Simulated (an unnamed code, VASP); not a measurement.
# SnO2 in two plane-wave programs, part 2 of 2

One calculation is typed for both programs; each brings its own data sets. How far apart do they land? The cell is taken from a series of runs on this material, whose earlier steps may have relaxed, scaled, displaced or heated it; both programs get it as it stands.

VASP 6.6.1 and the unnamed code.

So far: The structure; the unnamed code: G0W0 gap, LDA.

## Step 3: VASP: G0W0 gap, LDA

Level of this step: G0W0 on LDA; plane waves and PAW (Sn_d_GW, O_GW) (VASP).

The same cell, functional (in two slightly different forms) and mesh now go to VASP, with its own data sets.

Lines of VASP's logs that name or quote its potential files are left out.

The run reads the wave functions of an earlier VASP run, which isn't shown here.

File INCAR:

```
SYSTEM = SnO2
PREC = Accurate
ENCUT = 440
ISMEAR = 0
SIGMA = 0.01
LREAL = .FALSE.
GGA = CA
NBANDS = 512
ALGO = EVGW0
NELMGW = 1
ENCUTGW = 200
NOMEGA = 64
PRECFOCK = Fast
NBANDSGW = 40
LWAVE = .FALSE.
LCHARG = .FALSE.
```

File POSCAR:

```
SnO2
1.0
    4.7880040000      0.0000000000      0.0000000000
    0.0000000000      4.8665820000      0.0000000000
    0.0000000000      0.0000000000      3.2408980000
Sn O
2 4
Direct
    0.5000000000      0.5000000000      0.5000000000
    0.0000000000      0.0000000000      0.0000000000
    0.2918550000      0.3210420000      0.0000000000
    0.7918550000      0.1789580000      0.5000000000
    0.2081450000      0.8210420000      0.5000000000
    0.7081450000      0.6789580000      0.0000000000
```

File KPOINTS:

```
Automatic mesh
0
Gamma
4 4 4
0 0 0
```

Potentials, in the order of the species: Sn_d_GW and O_GW (LDA family, release 64).

The run is started by

```sh
$ mpirun -np 8 vasp_std
```

Numbers of over 12 decimals in the logs are rounded to 6 here.

Output:

```text
[banner, memory and clock lines left out]
running    8 mpi-ranks, on    1 nodes
 distrk:  each k-point on    8 cores,    1 groups
 distr:  one band on    1 cores,    8 groups

 POSCAR found type information on POSCAR SnO
 POSCAR found :  2 types and       6 ions
|                                                                             |
|           W    W    AA    RRRRR   N    N  II  N    N   GGGG   !!!           |
|           W    W   A  A   R    R  NN   N  II  NN   N  G    G  !!!           |
|           W    W  A    A  R    R  N N  N  II  N N  N  G       !!!           |
|           W WW W  AAAAAA  RRRRR   N  N N  II  N  N N  G  GGG   !            |
|           WW  WW  A    A  R   R   N   NN  II  N   NN  G    G                |
|           W    W  A    A  R    R  N    N  II  N    N   GGGG   !!!           |
|                                                                             |
|     For optimal performance we recommend to set                             |
|       NCORE = 2 up to number-of-cores-per-socket                            |
|     NCORE specifies how many cores store one orbital (NPAR=cpu/NCORE).      |
|     This setting can greatly improve the performance of VASP for DFT.       |
|     The default, NCORE=1 might be grossly inefficient on modern             |
|     multi-core architectures or massively parallel machines. Do your [...]  |
|     Unfortunately you need to use the default for GW and RPA                |
|     calculations (for HF NCORE is supported but not extensively tested      |
|     yet).                                                                   |
|                                                                             |

|                                                                             |
|           W    W    AA    RRRRR   N    N  II  N    N   GGGG   !!!           |
|           W    W   A  A   R    R  NN   N  II  NN   N  G    G  !!!           |
|           W    W  A    A  R    R  N N  N  II  N N  N  G       !!!           |
|           W WW W  AAAAAA  RRRRR   N  N N  II  N  N N  G  GGG   !            |
|           WW  WW  A    A  R   R   N   NN  II  N   NN  G    G                |
|           W    W  A    A  R    R  N    N  II  N    N   GGGG   !!!           |
|                                                                             |
|     The default for ENCUTGWSOFT is different in this version of VASP.       |
|     please manually set ENCUTGWSOFT =200 in the INCAR file.                 |
|                                                                             |

 LDA part: xc-table for (Slater(with rela. corr.)+CA(PZ))
 , standard interpolation
 found WAVECAR, reading the header
 POSCAR, INCAR and KPOINTS ok, starting setup
 FFT: planning ... GRIDC
 FFT: planning ... GRID_SOFT
 FFT: planning ... GRID
 reading WAVECAR
 the WAVECAR file was read successfully
 initial charge from wavefunction

 The Fermi energy was updated, please check that it is located mid-gap
 values below the HOMO (VB) or above the LUMO (CB) will cause erroneous energies
 E-fermi :   3.8006

 calculate exact exchange contribution
 the WAVEDER file was read successfully
energies w=
    0.000    0.000    0.313    0.000    0.626    0.000    0.937    0.000
    1.246    0.000    1.553    0.000    1.856    0.000    2.155    0.000
    2.451    0.000    2.743    0.000    3.031    0.000    3.314    0.000
    3.593    0.000    3.869    0.000    4.142    0.000    4.411    0.000
    4.677    0.000    4.941    0.000    5.204    0.000    5.465    0.000
    5.725    0.000    5.985    0.000    6.245    0.000    6.506    0.000
    6.769    0.000    7.035    0.000    7.303    0.000    7.576    0.000
    7.854    0.000    8.137    0.000    8.427    0.000    8.726    0.000
    9.034    0.000    9.352    0.000    9.684    0.000   10.028    0.000
   10.390    0.000   10.770    0.000   11.170    0.000   11.596    0.000
   12.049    0.000   12.533    0.000   13.055    0.000   13.621    0.000
   14.235    0.000   14.908    0.000   15.650    0.000   16.474    0.000
   17.397    0.000   18.438    0.000   19.625    0.000   20.992    0.000
   22.584    0.000   24.466    0.000   26.724    0.000   29.484    0.000
   32.934    0.000   37.368    0.000   43.270    0.000   51.505    0.000
   63.772    0.000   83.948    0.000  123.207    0.000  232.455    0.000
 responsefunction array rank=     496
 LDA part: xc-table for (Slater(with rela. corr.)+CA(PZ))
 , standard interpolation

 allocating   8 responsefunctions rank=   496
 shmem allocating  64 responsefunctions rank=   496
 response function shared by NCSHMEM nodes    1
 Doing            8  frequencies on each core in blocks of           64
NQ=   1    0.0000    0.0000    0.0000,
|.........|.........|.........|.........|.........|.........|.........|.........
 performed       2723000 updates of chi_q(r,r)
[... 7 lines left out ...]
 performed       8947000 updates of chi_q(r,r)
 total number of BLAS operations      17233.14 Gflops
NQ=   4    0.0000    0.2500    0.0000,
|.........|.........|.........|.........|.........|.........|.........|.........
 performed      12448000 updates of chi_q(r,r)
 total number of BLAS operations      23986.44 Gflops
NQ=   5    0.2500    0.2500    0.0000,
|.........|.........|.........|.........|.........|.........|.........|.........
 performed      16195000 updates of chi_q(r,r)
 total number of BLAS operations      31272.71 Gflops
NQ=   6    0.5000    0.2500    0.0000,
|.........|.........|.........|.........|.........|.........|.........|.........
 performed      19696000 updates of chi_q(r,r)
 total number of BLAS operations      37780.70 Gflops
NQ=   7    0.0000    0.5000    0.0000,
|.........|.........|.........|.........|.........|.........|.........|.........
 performed      22419000 updates of chi_q(r,r)
 total number of BLAS operations      42969.05 Gflops
NQ=   8    0.2500    0.5000    0.0000,
|.........|.........|.........|.........|.........|.........|.........|.........
 performed      25920000 updates of chi_q(r,r)
 total number of BLAS operations      49531.16 Gflops
NQ=   9    0.5000    0.5000    0.0000,
|.........|.........|.........|.........|.........|.........|.........|.........
 performed      28643000 updates of chi_q(r,r)
 total number of BLAS operations      54302.95 Gflops
NQ=  10    0.0000    0.0000    0.2500,
|.........|.........|.........|.........|.........|.........|.........|.........
 performed      32144000 updates of chi_q(r,r)
 total number of BLAS operations      60730.18 Gflops
NQ=  11    0.2500    0.0000    0.2500,
|.........|.........|.........|.........|.........|.........|.........|.........
 performed      36055000 updates of chi_q(r,r)
 total number of BLAS operations      68090.21 Gflops
NQ=  12    0.5000    0.0000    0.2500,
|.........|.........|.........|.........|.........|.........|.........|.........
 performed      39556000 updates of chi_q(r,r)
 total number of BLAS operations      74544.30 Gflops
NQ=  13    0.0000    0.2500    0.2500,
|.........|.........|.........|.........|.........|.........|.........|.........
 performed      43631000 updates of chi_q(r,r)
 total number of BLAS operations      82307.81 Gflops
NQ=  14    0.2500    0.2500    0.2500,
|.........|.........|.........|.........|.........|.........|.........|.........
 performed      47869000 updates of chi_q(r,r)
 total number of BLAS operations      90186.10 Gflops
NQ=  15    0.5000    0.2500    0.2500,
|.........|.........|.........|.........|.........|.........|.........|.........
 performed      51944000 updates of chi_q(r,r)
 total number of BLAS operations      97759.88 Gflops
NQ=  16    0.0000    0.5000    0.2500,
|.........|.........|.........|.........|.........|.........|.........|.........
 performed      55445000 updates of chi_q(r,r)
 total number of BLAS operations     104321.99 Gflops
NQ=  17    0.2500    0.5000    0.2500,
|.........|.........|.........|.........|.........|.........|.........|.........
 performed      59356000 updates of chi_q(r,r)
 total number of BLAS operations     111531.05 Gflops
NQ=  18    0.5000    0.5000    0.2500,
|.........|.........|.........|.........|.........|.........|.........|.........
 performed      62857000 updates of chi_q(r,r)
 total number of BLAS operations     117771.80 Gflops
NQ=  19    0.0000    0.0000    0.5000,
|.........|.........|.........|.........|.........|.........|.........|.........
 performed      65580000 updates of chi_q(r,r)
 total number of BLAS operations     122960.15 Gflops
NQ=  20    0.2500    0.0000    0.5000,
|.........|.........|.........|.........|.........|.........|.........|.........
 performed      69081000 updates of chi_q(r,r)
 total number of BLAS operations     129468.14 Gflops
NQ=  21    0.5000    0.0000    0.5000,
|.........|.........|.........|.........|.........|.........|.........|.........
 performed      71804000 updates of chi_q(r,r)
 total number of BLAS operations     134656.49 Gflops
NQ=  22    0.0000    0.2500    0.5000,
|.........|.........|.........|.........|.........|.........|.........|.........
 performed      75305000 updates of chi_q(r,r)
 total number of BLAS operations     141164.48 Gflops
NQ=  23    0.2500    0.2500    0.5000,
|.........|.........|.........|.........|.........|.........|.........|.........
 performed      79052000 updates of chi_q(r,r)
 total number of BLAS operations     148421.22 Gflops
NQ=  24    0.5000    0.2500    0.5000,
|.........|.........|.........|.........|.........|.........|.........|.........
 performed      82553000 updates of chi_q(r,r)
 total number of BLAS operations     154983.33 Gflops
NQ=  25    0.0000    0.5000    0.5000,
|.........|.........|.........|.........|.........|.........|.........|.........
 performed      85276000 updates of chi_q(r,r)
 total number of BLAS operations     160257.09 Gflops
NQ=  26    0.2500    0.5000    0.5000,
|.........|.........|.........|.........|.........|.........|.........|.........
 performed      88777000 updates of chi_q(r,r)
 total number of BLAS operations     167148.62 Gflops
NQ=  27    0.5000    0.5000    0.5000,
|.........|.........|.........|.........|.........|.........|.........|.........
 performed      91500000 updates of chi_q(r,r)
 total number of BLAS operations     172002.33 Gflops
 resolving degeneracies of screened two electron integrals

 calculate QP shifts <psi_nk| G(iteration)W_0 |psi_nk>: iteration 1
 entering main loop
```

OUTCAR, selected parts (step 3):

```text
ion  position               nearest neighbor table
   1  0.500  0.500  0.500-   3 2.09   6 2.09   3 2.09   6 2.09   5 2.10   4 2.10
   2  0.000  0.000  0.000-   4 2.09   5 2.09   4 2.09   5 2.09   3 2.10   6 2.10
   3  0.292  0.321  0.000-   1 2.09   1 2.09   2 2.10
   4  0.792  0.179  0.500-   2 2.09   2 2.09   1 2.10
   5  0.208  0.821  0.500-   2 2.09   2 2.09   1 2.10
   6  0.708  0.679  0.000-   1 2.09   1 2.09   2 2.10

  LATTYP: Found a simple orthorhombic cell.
 ALAT       =     3.2408980000
 B/A-ratio  =     1.4773695439
 C/A-ratio  =     1.5016152930

 Subroutine GETGRP returns: Found  8 space group operations
 (whereof  4 operations were pure point group operations)

The static configuration has the point symmetry C_2h.
 The point group associated with its full space group is D_2h.

 Found     27 irreducible k-points:

   k-points           NKPTS =     27   k-points in BZ     NKDIM =     64   number of bands    NBANDS=    512

   dimension x,y,z NGX =    36 NGY =   36 NGZ =   24
   dimension x,y,z NGXF=    72 NGYF=   72 NGZF=   48

   ENCUT  =  440.0 eV  32.34 Ry    5.69 a.u.   8.19  8.32  5.54*2*pi/ulx,y,z

   NELECT =      52.0000    total number of electrons

  energy-cutoff  :      440.00
  volume of cell :       75.52
      direct lattice vectors                 reciprocal lattice vectors
     4.788004000  0.000000000  0.000000000     0.208855298  0.000000000  0.000000000
     0.000000000  4.866582000  0.000000000     0.000000000  0.205483027  0.000000000
     0.000000000  0.000000000  3.240898000     0.000000000  0.000000000  0.308556456

 k-points in reciprocal lattice and weights: Automatic mesh
   0.00000000  0.00000000  0.00000000       0.016
   0.25000000  0.00000000  0.00000000       0.031
   0.50000000  0.00000000  0.00000000       0.016
   0.00000000  0.25000000  0.00000000       0.031
   0.25000000  0.25000000  0.00000000       0.062
   0.50000000  0.25000000  0.00000000       0.031
   0.00000000  0.50000000  0.00000000       0.016
   0.25000000  0.50000000  0.00000000       0.031
   0.50000000  0.50000000  0.00000000       0.016
[...]
0.25000000  0.50000000  0.50000000       0.031
   0.50000000  0.50000000  0.50000000       0.016

 E-fermi :   3.8006

 QP shifts <psi_nk| G(iteration)W_0 |psi_nk>: iteration 1
 for sc-GW calculations column KS-energies equals QP-energies in previous step
 and V_xc(KS)=  KS-energies - (<T + V_ion + V_H > + <T+V_H+V_ion>^1  + <V_x>^1)
 k-point   1 :       0.0000    0.0000    0.0000
  band No.  KS-energies  QP-energies   sigma(KS)   V_xc(KS)     V^pw_x(r,r')   Z            occupation Imag(sigma)
    ...
     23       2.2900       1.6709     -20.5053     -19.6542     -24.3891       0.7274       2.0000       0.0336
     24       2.8167       2.1602     -20.5109     -19.5948     -25.0248       0.7166       2.0000       0.0367
     25       2.8225       2.1711     -20.5722     -19.6636     -25.0483       0.7169       2.0000       0.0361
     26       3.4508       2.7865     -20.4119     -19.4948     -24.7723       0.7244       2.0000       0.0362
     27       4.1505       4.7836     -14.9189     -15.7221     -12.2831       0.7883       0.0000      -0.0569
     28       8.9733      10.1152     -13.8425     -15.3269      -9.2894       0.7693       0.0000      -0.0742
     29       9.2943      10.1695     -10.7413     -11.8330      -6.2924       0.8016       0.0000      -0.1002
     30       9.4464      10.3410     -10.8201     -11.9391      -6.3186       0.7994       0.0000      -0.1018
    ...

 k-point   2 :       0.2500    0.0000    0.0000
  band No.  KS-energies  QP-energies   sigma(KS)   V_xc(KS)     V^pw_x(r,r')   Z            occupation Imag(sigma)
    ...
     23       2.2935       1.6914     -20.5197     -19.6921     -24.3897       0.7274       2.0000       0.0322
     24       2.2982       1.6859     -20.5125     -19.6709     -24.3926       0.7275       2.0000       0.0331
     25       2.8601       2.1881     -20.5123     -19.5743     -25.0773       0.7164       2.0000       0.0384
     26       3.3383       2.6057     -20.6903     -19.6673     -25.4923       0.7162       2.0000       0.0380
     27       5.4072       6.1721     -15.8246     -16.8058     -13.0423       0.7795       0.0000      -0.0606
     28       8.4569       9.5486     -14.4970     -15.9179     -10.2483       0.7683       0.0000      -0.0789
     29       9.5110      10.3924     -10.6009     -11.7014      -6.1506       0.8008       0.0000      -0.1004
     30       9.6834      10.6218     -10.9607     -12.1400      -6.4256       0.7957       0.0000      -0.0946
    ...

 k-point   3 :       0.5000    0.0000    0.0000
  band No.  KS-energies  QP-energies   sigma(KS)   V_xc(KS)     V^pw_x(r,r')   Z            occupation Imag(sigma)
    ...
     23       2.3103       1.7109     -20.5254     -19.7016     -24.3958       0.7276       2.0000       0.0321
     24       2.3103       1.7109     -20.5254     -19.7016     -24.3958       0.7276       2.0000       0.0321
     25       3.0101       2.2963     -20.4396     -19.4425     -25.1224       0.7158       2.0000       0.0399
     26       3.0101       2.2963     -20.4396     -19.4425     -25.1224       0.7158       2.0000       0.0399
     27       7.1781       8.1825     -15.6129     -16.9102     -11.9946       0.7742       0.0000      -0.0735
     28       7.1781       8.1825     -15.6129     -16.9102     -11.9946       0.7742       0.0000      -0.0735
     29       9.8600      10.7843     -10.9139     -12.0756      -6.4701       0.7957       0.0000      -0.0969
     30       9.8600      10.7843     -10.9139     -12.0756      -6.4701       0.7957       0.0000      -0.0969
    ...

 k-point   4 :       0.0000    0.2500    0.0000
  band No.  KS-energies  QP-energies   sigma(KS)   V_xc(KS)     V^pw_x(r,r')   Z            occupation Imag(sigma)
    ...
     23       2.2768       1.6625     -20.5055     -19.6610     -24.3876       0.7275       2.0000       0.0333
     24       2.3318       1.7327     -20.5573     -19.7348     -24.4231       0.7284       2.0000       0.0320
     25       2.8466       2.1827     -20.5754     -19.6495     -25.0870       0.7170       2.0000       0.0378
     26       3.1430       2.3990     -20.3381     -19.2994     -25.0808       0.7162       2.0000       0.0394
     27       5.4932       6.2617     -15.9474     -16.9351     -13.1919       0.7781       0.0000      -0.0623
     28       8.5670       9.6803     -14.6586     -16.1092     -10.3891       0.7674       0.0000      -0.0801
     29       9.7546      10.6630     -11.0340     -12.1746      -6.5891       0.7964       0.0000      -0.0998
     30       9.8600      10.8063     -10.9270     -12.1180      -6.3074       0.7946       0.0000      -0.0965
    ...

[... 4 further parts left out ...]
```

## Step 4: Side by side

Known differences besides the potentials themselves: the two LDA forms differ slightly; fixed occupations in the unnamed code, narrow Gaussian smearing in VASP; the cutoff is 420 eV in the unnamed code and 440 eV in VASP; VASP's log shows a relativistic correction to its local exchange, the unnamed code's none; the unnamed code integrates over frequency by contour deformation, VASP on a grid of NOMEGA points; the unnamed code's G0W0 levels solve the quasiparticle equation, VASP's are linearised. Total energies have different zeros and are not compared.

The two programs side by side:

| quantity | unnamed code | VASP | difference |
| --- | --- | --- | --- |
| G0W0 gap on the mesh (eV) | 1.92 | 2.00 | -0.08 |
| Kohn-Sham gap under it (eV) | 0.68 | 0.70 | -0.02 |

## Step 5: What came out

| Quantity | Value |
| --- | --- |
| difference in G0W0 gap on the mesh (G0W0 gap, LDA) | -0.079 eV |

**Reading.** The difference in G0W0 gap on the mesh is -0.079 eV (G0W0 gap, LDA). Such differences can come from data sets, numerical settings and the points named under the comparisons, not from the functional's error against experiment.

## Correction: the frequency grid was too coarse

One setting of VASP's run of step 3 needs a second look, although the log doesn't warn of it: the frequency grid. The input set NOMEGA = 64 and nothing else about the grid, which reaches 232 eV with a spacing of 0.34 eV near 10 eV. A coarse grid also brings a wide broadening, because the default CSHIFT goes as OMEGAMAX/NOMEGA, and that shifts the quasiparticle levels.

The rerun takes more frequencies, sets the end of the grid's dense part (OMEGAMAX), and fixes CSHIFT so that grid and broadening can be tested one at a time. After a fresh ground state and empty bands, the GW step runs with these changes:

```diff
-NOMEGA = 64
+NOMEGA = 384
+MAXMEM = 1400
+OMEGAMAX = 30
+CSHIFT = 0.2
```

MAXMEM only caps each rank's memory. Started by `mpirun -np 32 vasp_std`, it gives these band edges in OUTCAR:

```text
 k-point   1 :       0.0000    0.0000    0.0000
  band No.  KS-energies  QP-energies   sigma(KS)   V_xc(KS)     V^pw_x(r,r')   Z            occupation Imag(sigma)
    ...
     26       3.4508       2.8085     -20.3854     -19.4948     -24.7723       0.7211       2.0000       0.0262
     27       4.1505       4.7734     -14.9270     -15.7221     -12.2831       0.7836       0.0000      -0.0554
```

The series that tests it:

| run | NOMEGA | OMEGAMAX (eV) | CSHIFT (eV) | spacing near 10 eV (eV) | gap (eV) |
| --- | --- | --- | --- | --- | --- |
| first run | 64 | default | default | 0.34 | 1.997 |
| the same again | 64 | default | default | 0.34 | 1.997 |
| test | 192 | 30 | 0.4 | 0.27 | 2.000 |
| test | 192 | 30 | 0.2 | 0.27 | 1.970 |
| rerun | 384 | 30 | 0.2 | 0.15 | 1.965 |
| test | 384 | 30 | 0.1 | 0.15 | 1.955 |

Doubling the grid from 192 to 384 points moves the gap by 5 meV. Halving the broadening from 0.4 to 0.2 eV moves it by 30 meV, and halving it again by 10 meV. That leaves about 0.03 eV of doubt from the frequency integration. The first run was on 8 MPI ranks of Intel Xeon Platinum 8488C (Sapphire Rapids), shared host. The new runs used another build of VASP 6.6.1, on 32 MPI ranks of AMD EPYC (Zen 3) in a virtual machine, shared host.

The quasiparticle gap on this mesh is 1.96 eV, not 2.00 eV: the first grid put it 0.03 eV (2 %) too high. The GW correction to the starting gap is +1.27 eV in place of +1.30 eV. Anything else that rests on VASP's first quasiparticle levels still carries the first grid's error. Convergence in the bands, the response cutoff and the k mesh is a separate matter, which this test doesn't settle.

Beside the unnamed code, whose run is unchanged:

| quantity (eV) | unnamed code | VASP, first | VASP, rerun | difference, first | difference, rerun |
| --- | --- | --- | --- | --- | --- |
| G0W0 gap | 1.92 | 2.00 | 1.96 | -0.08 | -0.05 |

The two programs' G0W0 gaps were 0.08 eV apart, and now are 0.05 eV apart. Part of the first difference came from VASP's frequency grid.

[Lines on the potential files, build, host, timing and source positions are cut from VASP's logs without a mark.]

[Logs are printed without paths, hosts, clocks, repeated set-up lines and the standing remarks that a program may print on its own settings, such as how far it seeks lower states.]

[Hosts, paths, dates, database ids (printed as entryN), source tags and the programs' standing remarks are cut or masked in the printed files.]

[VASP runs that did not converge can be left out without a line of their own.]
